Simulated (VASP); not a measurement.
MgO:

```
Mg O
1.0
     3.37736    0.00000    0.00000
    -1.68868    2.92488    0.00000
     0.00000    0.00000    4.45213
Mg O
2 2
Direct
  0.66667 0.33333 0.75000
  0.33333 0.66667 0.25000
  0.66667 0.33333 0.25000
  0.33333 0.66667 0.75000
```

This cell differs from its parent crystal: ratio of the length along z to the lengths across it x 1.1, volume and fractional coordinates fixed.

Base run:

- Program: VASP 6.6.1
- Functional: LDA
- Potentials or basis: VASP PAW LDA potentials, release 64 (Mg, O)
- Cutoff: 520 eV
- k mesh: 12 × 12 × 6
- Occupations: gaussian, width 0.05 eV
- Spin: no spin polarisation

Its results: band gap on the k mesh 3.23 eV, direct; pressure -3.8 GPa.

Problem. The run is repeated on the same cell with these changes: potentials or basis from VASP PAW LDA potentials, release 64 (Mg, O) to VASP PAW LDA potentials, release 64 (Mg_sv, O); cutoff from 520 eV to 600 eV; further incar settings from ALGO = Normal; EDIFF = 1e-06; NBANDS = 16 to ALGO = Normal; EDIFF = 1e-06; NBANDS = 24; valence electrons from 16 to 32. What comes out?

Solution. Band gap on the k mesh 3.25 eV, direct; pressure -2.0 GPa.

Caveats: the cutoff is under 1.25 times the usual one of these potentials, so pressure, stress and relaxed cells hold a basis-set (Pulay) error (some runs).

A k mesh can miss the band edges.

Refining the calculation:

A setting needs another look in one of the VASP runs behind these results (MgO, LDA, 12×12×6 mesh, Mg_sv). ENCUT = 600 eV leaves little margin over the default cutoff (ENMAX) of the Mg_sv potential. An incomplete basis shows most in the stress, where it acts as a false pressure (Pulay stress), and so also in a relaxed cell. The usual choice for stresses is about 1.3 times the largest ENMAX.

The run was repeated with this line in the INCAR, all else as before:

```
ENCUT = 650
```

|  | first run | second run |
| --- | --- | --- |
| pressure (GPa) | -1.99 | -2.31 |
| gap on the k mesh (eV) | 3.25 | 3.25 |

With the change the pressure falls by 0.32 GPa. As far as this setting goes, the second run's values are the better ones. The other settings and the input cell are as before, and weren't tested.

Both runs used VASP 6.6.1, the later one in a build with local bug fixes that don't change this comparison. The second took 40 s on one core of an Intel Xeon 6975P-C, on a shared host.

The runs were launched with:

```sh
mpirun -np 1 vasp_std > vasp.out
```
